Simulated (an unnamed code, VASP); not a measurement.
**MoSe2: VASP beside the unnamed code**

Wanted: the spread between two codes on one cell, functional and k mesh. The cell is taken from a series of runs on this material, whose earlier steps may have relaxed, scaled, displaced or heated it; both programs get it as it stands.

Calculated with the unnamed code; plane waves, with VASP 6.6.1 beside it; PBEsol.

### Step 1. The starting structure

The cell holds 3 atoms: 1 Mo and 2 Se. Its edges and angles: a = 3.153 Å, b = 3.201 Å, c = 29.927 Å, α = 90.0°, β = 90.0°, γ = 119.5°. Vacuum lies along c.

Coordinates:

```
Mo Se
1.0
     3.15255    0.00000    0.00000
    -1.57627    2.78591    0.00000
     0.00000    0.00000   29.92720
Mo Se
1 2
Direct
  0.00000 0.00000 0.33414
  0.33105 0.66211 0.39227
  0.66895 0.33789 0.27602
```

### Step 2. VASP: zone-centre phonons, PBEsol

Second derivatives magnify differences that forces hide, and they need a tight electronic threshold.

Lines of VASP's logs that name or quote its potential files are left out.

Contents of INCAR:

```
SYSTEM = MoSe2
PREC = Accurate
ENCUT = 500
EDIFF = 1E-08
NELM = 120
ISMEAR = 1
SIGMA = 0.2
LREAL = .FALSE.
ALGO = Normal
GGA = PS
NBANDS = 19
LASPH = .TRUE.
LORBIT = 11
LWAVE = .FALSE.
LCHARG = .FALSE.
ISIF = 2
LDIPOL = .TRUE.
IDIPOL = 3
DIPOL = 0.5 0.5 0.334
LVHAR = .TRUE.
IBRION = 8
GGA_COMPAT = .FALSE.
NELMDL = -8
KPAR = 2
```

Contents of POSCAR:

```
MoSe2
1.0
    3.1525487677      0.0000000000      0.0000000000
   -1.5762743838      2.7859054281      0.0000000000
    0.0000000000      0.0000000000     29.9272000000
Mo Se
1 2
Direct
    0.0000000000      0.0000000000      0.3341441899
    0.3310543471      0.6621086942      0.3922661384
    0.6689456529      0.3378913058      0.2760222414
```

Contents of KPOINTS:

```
Automatic mesh
0
Gamma
15 15 1
0 0 0
```

PAW data sets: Mo_sv and Se (PBE family, release 64).

Run with:

```
$ mpirun -np 2 vasp_std
```

Numbers of over 12 decimals in the logs are rounded to 6 here.

The log of the run:

```text
[banner, memory and clock lines left out]
running    2 mpi-ranks, on    1 nodes
 distrk:  each k-point on    1 cores,    2 groups
 distr:  one band on    1 cores,    1 groups

 POSCAR found type information on POSCAR MoSe
 POSCAR found :  2 types and       3 ions
|                                                                             |
|               ----> ADVICE to this user running VASP <----                  |
|                                                                             |
|     You enforced a specific xc type in the INCAR file but a different       |
|     [... a line on the potential file left out ...]
|     I HOPE YOU KNOW WHAT YOU ARE DOING!                                     |
|                                                                             |

 LDA part: xc-table for (Slater+PW92), standard interpolation
 POSCAR, INCAR and KPOINTS ok, starting setup
 FFT: planning ... GRIDC
 FFT: planning ... GRID_SOFT
 FFT: planning ... GRID
 WAVECAR not read
 entering main loop
       N       E                     dE             d eps       ncg     rms          rms(c)
DAV:   1     0.145384493153E+03    0.14538E+03   -0.12583E+04  3456   0.994E+02
DAV:   2    -0.999267500020E+01   -0.15538E+03   -0.15268E+03  3438   0.209E+02
DAV:   3    -0.217484109496E+02   -0.11756E+02   -0.11651E+02  3332   0.529E+01
DAV:   4    -0.218856144461E+02   -0.13720E+00   -0.13651E+00  3212   0.620E+00
DAV:   5    -0.218874853517E+02   -0.18709E-02   -0.18701E-02  3117   0.716E-01
DAV:   6    -0.218875278636E+02   -0.42512E-04   -0.42511E-04  3204   0.105E-01
DAV:   7    -0.218875292012E+02   -0.13376E-05   -0.13375E-05  3149   0.168E-02
DAV:   8    -0.218875292534E+02   -0.52134E-07   -0.52193E-07  3254   0.305E-03    0.190E+01
DAV:   9    -0.213221095207E+02    0.56542E+00   -0.89133E+00  2490   0.165E+01    0.567E+00
DAV:  10    -0.212887549849E+02    0.33355E-01   -0.85825E+00  2560   0.141E+01    0.582E+00
DAV:  11    -0.208727524178E+02    0.41600E+00   -0.23215E+00  2536   0.764E+00    0.104E+00
DAV:  12    -0.208724138382E+02    0.33858E-03   -0.71936E-02  2765   0.158E+00    0.785E-01
DAV:  13    -0.208691971440E+02    0.32167E-02   -0.14788E-02  2707   0.747E-01    0.170E-01
DAV:  14    -0.208689244430E+02    0.27270E-03   -0.63831E-04  3218   0.153E-01    0.696E-02
[...]
DAV:  22    -0.208695850025E+02   -0.13250E-04   -0.35441E-07  2944   0.172E-03    0.579E-04
DAV:  23    -0.208695910983E+02   -0.60958E-05   -0.13730E-07  2735   0.906E-04    0.259E-04
DAV:  24    -0.208695947664E+02   -0.36681E-05   -0.78216E-08  2545   0.779E-04    0.200E-04
DAV:  25    -0.208695964000E+02   -0.16336E-05   -0.23519E-08  2710   0.416E-04    0.156E-04
DAV:  26    -0.208695968350E+02   -0.43501E-06   -0.34601E-09  2324   0.203E-04    0.668E-05
DAV:  27    -0.208695969198E+02   -0.84810E-07    0.48376E-10  2023   0.797E-05    0.157E-05
DAV:  28    -0.208695969491E+02   -0.29289E-07    0.65894E-10  1846   0.446E-05    0.201E-05
DAV:  29    -0.208695969536E+02   -0.45120E-08    0.81925E-10  1698   0.198E-05
   1 F= -.20869597E+02 E0= -.20870637E+02  d E =0.311948E-02
 Linear response reoptimize wavefunctions to high precision
DAV:   1    -0.208695969561E+02   -0.24788E-08    0.82312E-10  1846   0.129E-05
DAV:   2    -0.208695969561E+02    0.00000E+00    0.83782E-10  1637   0.376E-06
 Linear response DOF=           6
 Linear response progress:
  Degree of freedom:   1/  6
       N       E                     dE             d eps       ncg     rms          rms(c)
RMM:   1    -0.765653427820E+00   -0.76565E+00    0.38854E+00  2637   0.207E+01
RMM:   2    -0.564111086902E+00    0.20154E+00   -0.28786E-01  3673   0.369E+00    0.124E-01
RMM:   3    -0.563900081990E+00    0.21100E-03   -0.55141E-03  4795   0.496E-01    0.616E-02
RMM:   4    -0.563055358260E+00    0.84472E-03   -0.55841E-04  5303   0.149E-01    0.249E-02
RMM:   5    -0.562830909807E+00    0.22445E-03   -0.82259E-05  5469   0.467E-02    0.493E-03
RMM:   6    -0.562872581098E+00   -0.41671E-04   -0.13716E-05  5155   0.153E-02    0.259E-03
RMM:   7    -0.562886338374E+00   -0.13757E-04   -0.14591E-06  5128   0.662E-03    0.126E-03
RMM:   8    -0.562915956972E+00   -0.29619E-04    0.17047E-06  4742   0.404E-03    0.511E-04
[...]
RMM:  19    -0.562912758101E+00    0.17892E-07   -0.91965E-09  4030   0.156E-05    0.397E-07
RMM:  20    -0.562912770954E+00   -0.12853E-07   -0.20910E-09  3636   0.129E-05    0.111E-07
RMM:  21    -0.562912767835E+00    0.31188E-08   -0.47356E-10  3228   0.111E-05    0.306E-07
 first order change of Fermi-energy   0.84905E-03
 force on displaced ion       1 direction 1 :  -9.516   0.000   0.000
 Linear response progress:
  Degree of freedom:   2/  6
       N       E                     dE             d eps       ncg     rms          rms(c)
RMM:   1    -0.770754682061E+00   -0.77075E+00    0.38188E+00  2594   0.208E+01
RMM:   2    -0.567877695894E+00    0.20288E+00   -0.28945E-01  3688   0.374E+00    0.121E-01
RMM:   3    -0.567772756280E+00    0.10494E-03   -0.59538E-03  4872   0.499E-01    0.613E-02
RMM:   4    -0.566929989151E+00    0.84277E-03   -0.52874E-04  5405   0.146E-01    0.245E-02
RMM:   5    -0.566729673556E+00    0.20032E-03   -0.82923E-05  5606   0.456E-02    0.649E-03
RMM:   6    -0.566753120993E+00   -0.23447E-04   -0.95207E-06  5201   0.157E-02    0.332E-03
[...]
RMM:  10    -0.721897282970E+00   -0.58512E-04    0.22094E-06  4484   0.637E-03    0.141E-03
RMM:  11    -0.721945439684E+00   -0.48157E-04   -0.53003E-06  4504   0.553E-03    0.886E-04
RMM:  12    -0.721977232277E+00   -0.31793E-04   -0.47057E-06  4594   0.438E-03    0.498E-04
RMM:  13    -0.721973457324E+00    0.37750E-05   -0.23231E-06  4638   0.196E-03    0.284E-04
RMM:  14    -0.721963974437E+00    0.94829E-05   -0.13073E-06  4733   0.131E-03    0.159E-04
[...]
RMM:  18    -0.721945198832E+00    0.18896E-05   -0.20203E-07  4777   0.111E-04    0.870E-06
RMM:  19    -0.721944785727E+00    0.41310E-06   -0.14029E-07  4847   0.646E-05    0.560E-06
RMM:  20    -0.721944944433E+00   -0.15871E-06   -0.81815E-08  4938   0.313E-05    0.329E-06
RMM:  21    -0.721945289107E+00   -0.34467E-06   -0.69018E-08  4817   0.229E-05    0.245E-06
RMM:  22    -0.721945711514E+00   -0.42241E-06   -0.42207E-08  4648   0.176E-05    0.132E-06
RMM:  23    -0.721945909144E+00   -0.19763E-06   -0.38734E-08  4587   0.129E-05    0.103E-06
RMM:  24    -0.721946009588E+00   -0.10044E-06   -0.15997E-08  4337   0.114E-05    0.243E-07
RMM:  25    -0.721946014037E+00   -0.44485E-08   -0.36813E-08  3975   0.939E-06    0.930E-08
 first order change of Fermi-energy   0.36271E+00
 force on displaced ion       1 direction 3 :   0.000   0.236 -51.985
 Linear response progress:
  Degree of freedom:   4/  6
       N       E                     dE             d eps       ncg     rms          rms(c)
RMM:   1    -0.728398056989E-01   -0.72840E-01   -0.21609E-02 10501   0.128E+00
RMM:   2    -0.668896233122E-01    0.59502E-02   -0.69584E-03  7149   0.386E-01    0.787E-02
RMM:   3    -0.670591346402E-01   -0.16951E-03   -0.52665E-04  7369   0.743E-02    0.468E-02
RMM:   4    -0.672229199392E-01   -0.16379E-03   -0.60133E-05  7397   0.396E-02    0.542E-03
RMM:   5    -0.671992219768E-01    0.23698E-04   -0.45287E-06  7734   0.888E-03    0.223E-03
RMM:   6    -0.671919412672E-01    0.72807E-05   -0.54600E-07  8068   0.312E-03    0.956E-04
RMM:   7    -0.671922581650E-01   -0.31690E-06    0.49155E-08  7286   0.927E-04    0.575E-04
RMM:   8    -0.671936646834E-01   -0.14065E-05   -0.40012E-08  7360   0.522E-04    0.975E-05
RMM:   9    -0.671936521815E-01    0.12502E-07   -0.10626E-08  8467   0.143E-04    0.384E-05
RMM:  10    -0.671936588688E-01   -0.66873E-08    0.68528E-09  7855   0.382E-05    0.185E-05
 first order change of Fermi-energy  -0.44347E-03
 force on displaced ion       2 direction 1 :  -5.977   0.005   0.001
 Linear response progress:
  Degree of freedom:   5/  6
       N       E                     dE             d eps       ncg     rms          rms(c)
RMM:   1    -0.739411461301E-01   -0.73941E-01   -0.22338E-02  5907   0.128E+00
RMM:   2    -0.677245779876E-01    0.62166E-02   -0.71635E-03  3998   0.391E-01    0.803E-02
RMM:   3    -0.678929406450E-01   -0.16836E-03   -0.52405E-04  4166   0.757E-02    0.478E-02
RMM:   4    -0.680617264022E-01   -0.16879E-03   -0.62452E-05  4205   0.417E-02    0.754E-03
RMM:   5    -0.680471936708E-01    0.14533E-04   -0.94048E-06  4106   0.115E-02    0.501E-03
RMM:   6    -0.680316694776E-01    0.15524E-04   -0.16594E-07  4038   0.604E-03    0.136E-03
RMM:   7    -0.680298585032E-01    0.18110E-05   -0.13451E-07  4639   0.204E-03    0.616E-04
RMM:   8    -0.680320334533E-01   -0.21750E-05   -0.64759E-08  4190   0.699E-04    0.182E-04
RMM:   9    -0.680318498277E-01    0.18363E-06    0.84020E-08  4505   0.215E-04    0.611E-05
RMM:  10    -0.680316183517E-01    0.23148E-06    0.20478E-09  4392   0.844E-05    0.222E-05
RMM:  11    -0.680316841944E-01   -0.65843E-07   -0.90666E-09  4328   0.382E-05    0.620E-06
RMM:  12    -0.680317027483E-01   -0.18554E-07   -0.78385E-10  4517   0.170E-05    0.198E-06
RMM:  13    -0.680316991794E-01    0.35689E-08   -0.31739E-10  4192   0.108E-05    0.622E-07
 first order change of Fermi-energy   0.32811E-01
 force on displaced ion       2 direction 2 :  -0.000  -5.752   0.128
 Linear response progress:
  Degree of freedom:   6/  6
       N       E                     dE             d eps       ncg     rms          rms(c)
RMM:   2    -0.132274698117E+00    0.53445E-01   -0.21125E-02  4163   0.750E-01    0.349E-01
RMM:   3    -0.128545543390E+00    0.37292E-02   -0.27860E-02  4306   0.517E-01    0.309E-01
RMM:   4    -0.124000749280E+00    0.45448E-02   -0.29222E-03  3707   0.205E-01    0.139E-01
[... 3 lines left out ...]
RMM:   8    -0.124404243282E+00   -0.99409E-04   -0.45276E-06  4271   0.904E-03    0.226E-03
RMM:   9    -0.124434511299E+00   -0.30268E-04   -0.13012E-06  3937   0.358E-03    0.154E-03
RMM:  10    -0.124510099596E+00   -0.75588E-04   -0.25472E-06  4006   0.449E-03    0.103E-03
RMM:  11    -0.124527566693E+00   -0.17467E-04   -0.11524E-06  4155   0.245E-03    0.523E-04
RMM:  12    -0.124536612050E+00   -0.90454E-05   -0.49541E-07  4154   0.124E-03    0.297E-04
RMM:  13    -0.124537720874E+00   -0.11088E-05   -0.72037E-07  4542   0.129E-03    0.144E-04
RMM:  14    -0.124536914175E+00    0.80670E-06   -0.21311E-07  4331   0.518E-04    0.676E-05
RMM:  15    -0.124535871096E+00    0.10431E-05   -0.55465E-07  4493   0.333E-04    0.634E-05
RMM:  16    -0.124533516253E+00    0.23548E-05   -0.36725E-07  4579   0.269E-04    0.275E-05
RMM:  17    -0.124532453171E+00    0.10631E-05   -0.23654E-07  4330   0.104E-04    0.156E-05
RMM:  18    -0.124532063550E+00    0.38962E-06   -0.32526E-07  4307   0.525E-05    0.505E-06
RMM:  19    -0.124531917874E+00    0.14568E-06   -0.31032E-07  4259   0.322E-05    0.272E-06
RMM:  20    -0.124531933398E+00   -0.15524E-07   -0.27504E-07  4054   0.172E-05    0.153E-06
RMM:  21    -0.124532024914E+00   -0.91516E-07   -0.31391E-07  3946   0.119E-05    0.124E-06
RMM:  22    -0.124532142059E+00   -0.11715E-06   -0.27051E-07  3862   0.103E-05    0.112E-06
RMM:  23    -0.124532231101E+00   -0.89042E-07   -0.30726E-07  3796   0.904E-06    0.474E-07
RMM:  24    -0.124532270333E+00   -0.39232E-07   -0.27863E-07  3598   0.828E-06    0.227E-07
RMM:  25    -0.124532267952E+00    0.23813E-08   -0.31157E-07  3160   0.756E-06    0.736E-08
 first order change of Fermi-energy  -0.39532E+00
 force on displaced ion       2 direction 3 :   0.000   0.128  -5.614
 Linear response finished
```

Hardware: 2 MPI ranks of Intel Xeon Platinum 8375C at 2.90GHz (Ice Lake), shared host.

Parts of OUTCAR (step 2):

```text
ion  position               nearest neighbor table
   1  0.000  0.000  0.334-   2 2.53   3 2.53   2 2.53   3 2.53   2 2.54   3 2.54
   2  0.331  0.662  0.392-   1 2.53   1 2.53   1 2.54
   3  0.669  0.338  0.276-   1 2.53   1 2.53   1 2.54

  LATTYP: Found a base centered orthorhombic cell.
 ALAT       =     3.1525487677
 B/A-ratio  =     1.7673987833
 C/A-ratio  =     9.4930173029

 Subroutine GETGRP returns: Found  4 space group operations
 (whereof  2 operations were pure point group operations)

The static configuration has the point symmetry C_1h.
 The point group associated with its full space group is C_2h.

 Found     64 irreducible k-points:

   k-points           NKPTS =     64   k-points in BZ     NKDIM =     64   number of bands    NBANDS=     19

   dimension x,y,z NGX =    24 NGY =   24 NGZ =  224
   dimension x,y,z NGXF=    48 NGYF=   48 NGZF=  448

   ENCUT  =  500.0 eV  36.75 Ry    6.06 a.u.   5.75  5.84 54.56*2*pi/ulx,y,z

   NELECT =      26.0000    total number of electrons

 k-points in reciprocal lattice and weights: Automatic mesh
   0.00000000  0.00000000  0.00000000       0.004
   0.06666667  0.00000000  0.00000000       0.018
   0.13333333  0.00000000  0.00000000       0.018
   0.20000000  0.00000000  0.00000000       0.018
   0.26666667  0.00000000  0.00000000       0.018
   0.33333333  0.00000000  0.00000000       0.018
   0.40000000  0.00000000  0.00000000       0.018
   0.46666667  0.00000000  0.00000000       0.018
   0.00000000  0.06666667  0.00000000       0.009
[...]
0.00000000  0.46666667  0.00000000       0.009
   0.06666667  0.46666667  0.00000000       0.009

 dipolmoment           0.000000      0.000000      0.000000 electrons x Angstroem

 average (electrostatic) potential at core
       1 -83.9719       2 -60.7117       3 -60.7117

  Total        1.5120623      0.0992290      0.1526649      0.0000000     -0.0023673     -0.0000000
  in kB        9.2169237      0.6048604      0.9305838      0.0000000     -0.0144301     -0.0000000
  external PRESSURE =       3.5841227 kB  Pullay stress =       0.0000000 kB

  energy-cutoff  :      500.00
  volume of cell :      262.84
      direct lattice vectors                 reciprocal lattice vectors
     3.152548768  0.000000000  0.000000000     0.317203658  0.179474865  0.000000000
    -1.576274384  2.785905428  0.000000000     0.000000000  0.358949730  0.000000000
     0.000000000  0.000000000 29.927200000     0.000000000  0.000000000  0.033414419

 POSITION                                       TOTAL-FORCE (eV/Angst)
 -----------------------------------------------------------------------------------
      0.00000      0.00000     10.00000         0.000000      0.000000     -0.000000
      0.00000      1.84457     11.73943        -0.000000     -0.000574      0.046172
      1.57627      0.94133      8.26057         0.000000      0.000574     -0.046172
 -----------------------------------------------------------------------------------
    total drift:                                0.000000     -0.000002     -0.000026

 Eigenvectors and eigenvalues of the dynamical matrix
 ----------------------------------------------------

   1 f  =   12.026023 THz    75.561733 2PiTHz  401.144959 cm-1    49.735614 meV
             X         Y         Z           dx          dy          dz
      0.000000  0.000000 10.000000     0.000000    0.006623   -0.963240
      0.000000  1.844572 11.739427    -0.000000   -0.003752    0.189865
      1.576274  0.941333  8.260573    -0.000000   -0.003752    0.189865

   2 f  =    6.858323 THz    43.092117 2PiTHz  228.769045 cm-1    28.363734 meV
             X         Y         Z           dx          dy          dz
      0.000000  0.000000 10.000000    -0.000000    0.000000    0.000000
      0.000000  1.844572 11.739427     0.000000    0.011245   -0.707017
      1.576274  0.941333  8.260573    -0.000000   -0.011245    0.707017

   3 f  =    6.245162 THz    39.239512 2PiTHz  208.316190 cm-1    25.827904 meV
             X         Y         Z           dx          dy          dz
      0.000000  0.000000 10.000000     0.788377    0.000000    0.000000
      0.000000  1.844572 11.739427    -0.435006   -0.000000    0.000000
      1.576274  0.941333  8.260573    -0.435006   -0.000000    0.000000

   4 f  =    6.014674 THz    37.791309 2PiTHz  200.627915 cm-1    24.874680 meV
             X         Y         Z           dx          dy          dz
      0.000000  0.000000 10.000000    -0.000000    0.788479    0.009910
      0.000000  1.844572 11.739427     0.000000   -0.434849    0.002792
      1.576274  0.941333  8.260573     0.000000   -0.434849    0.002792

   5 f  =    4.716052 THz    29.631830 2PiTHz  157.310568 cm-1    19.504016 meV
             X         Y         Z           dx          dy          dz
      0.000000  0.000000 10.000000     0.000000   -0.000000    0.000000
      0.000000  1.844572 11.739427    -0.707107   -0.000000   -0.000000
      1.576274  0.941333  8.260573     0.707107    0.000000    0.000000

   6 f  =    4.681341 THz    29.413731 2PiTHz  156.152716 cm-1    19.360461 meV
             X         Y         Z           dx          dy          dz
      0.000000  0.000000 10.000000    -0.000000    0.000000    0.000000
      0.000000  1.844572 11.739427     0.000000   -0.707017   -0.011245
      1.576274  0.941333  8.260573    -0.000000    0.707017    0.011245

   7 f/i=    0.001908 THz     0.011991 2PiTHz    0.063659 cm-1     0.007893 meV
             X         Y         Z           dx          dy          dz
      0.000000  0.000000 10.000000    -0.000000    0.615006   -0.000179
      0.000000  1.844572 11.739427    -0.000000    0.557569   -0.000162
      1.576274  0.941333  8.260573    -0.000000    0.557569   -0.000162

   8 f/i=    0.003454 THz     0.021703 2PiTHz    0.115216 cm-1     0.014285 meV
             X         Y         Z           dx          dy          dz
      0.000000  0.000000 10.000000     0.615192    0.000000   -0.000000
      0.000000  1.844572 11.739427     0.557467    0.000000   -0.000000
      1.576274  0.941333  8.260573     0.557467    0.000000   -0.000000

   9 f/i=    4.946870 THz    31.082102 2PiTHz  165.009829 cm-1    20.458602 meV
             X         Y         Z           dx          dy          dz
      0.000000  0.000000 10.000000     0.000000    0.004932   -0.268460
      0.000000  1.844572 11.739427    -0.000000   -0.002961   -0.681134
      1.576274  0.941333  8.260573    -0.000000   -0.002961   -0.681134

 ELASTIC MODULI CONTR FROM IONIC RELAXATION (kBar)
 Direction    XX          YY          ZZ          XY          YZ          ZX
 --------------------------------------------------------------------------------
 XX        -142.9212    -78.0216   -255.0353     -0.0000     95.4642      0.0000
 YY         -78.0216   -146.5071   -261.0905     -0.0000    -89.5508     -0.0000
 ZZ        -255.0353   -261.0905   -598.0133     -0.0000      4.2138      0.0000
 XY          -0.0000     -0.0000     -0.0000    -34.8131     -0.0000     91.0140
 YZ          95.4642    -89.5508      4.2138     -0.0000   -256.8956     -0.0000
 ZX           0.0000     -0.0000      0.0000     91.0140     -0.0000   -237.9432
 --------------------------------------------------------------------------------

 vacuum level on the upper side and lower side of the slab         2.609         2.609
```

This run has no spin polarisation, so a moment on Mo, if there is one, isn't seen. Energies printed during the response cycles are not total energies of the cell. The PAW data sets were made with PBE, which is usual practice but a small mismatch for other functionals.

### Rerun: the dipole correction in a response run

The input of VASP's phonon run in step 2 combines linear response (IBRION = 8) with the dipole correction (LDIPOL). VASP doesn't warn of that, but in this version the combination can spoil the modes that move atoms along the normal. The modes show it: a free slab can be moved in any direction at no cost, so three of them must be zero, yet only two lie within 10 cm⁻¹ of zero.

The rerun leaves the dipole correction out. Changes to INCAR:

```diff
-LDIPOL = .TRUE.
-IDIPOL = 3
-DIPOL = 0.5 0.5 0.334
-LVHAR = .TRUE.
-KPAR = 2
+KPAR = 8
```

KPAR shares the k points among the ranks. The runs side by side:

| run | LDIPOL |
| --- | --- |
| first run | on |
| rerun | off |
| finite displacements | on |

The modes in cm⁻¹, with imaginary ones negative and each column sorted, so that a row need not be the same vibration throughout:

| no. | first run | rerun | finite displacements |
| --- | --- | --- | --- |
| 1 | -165.0 | -0.1 | 0.0 |
| 2 | -0.1 | -0.1 | 0.0 |
| 3 | -0.1 | 0.0 | 0.0 |
| 4 | 156.2 | 156.2 | 156.1 |
| 5 | 157.3 | 157.3 | 157.3 |
| 6 | 200.6 | 200.6 | 200.7 |
| 7 | 208.3 | 208.3 | 208.4 |
| 8 | 228.8 | 228.6 | 228.6 |
| 9 | 401.1 | 299.8 | 299.8 |

Finite displacements (IBRION = 6) are an independent check, and do work with the dipole correction. Row by row, the rerun and that check differ by at most 0.2 cm⁻¹. The first run was on 2 MPI ranks of Intel Xeon Platinum 8375C at 2.90GHz (Ice Lake), shared host. The new runs used another build of VASP 6.6.1, on 8 MPI ranks of AMD EPYC (Zen 3) in a virtual machine, shared host.

Row by row, the first run and the rerun differ most at no. 1 (-165.0 against -0.1 cm⁻¹) and no. 9 (401.1 against 299.8 cm⁻¹). The new values replace the first ones. The other numbers above are still those of the first settings.

(Part 1 of 2 ends here.)

[Lines on the potential files, build, host, timing and source positions are cut from VASP's logs without a mark.]

[Logs are printed without paths, hosts, clocks, repeated set-up lines and the standing remarks that a program may print on its own settings, such as how far it seeks lower states.]

[Hosts, paths, dates, database ids (printed as entryN), source tags and the programs' standing remarks are cut or masked in the printed files.]

[VASP runs that did not converge can be left out without a line of their own.]
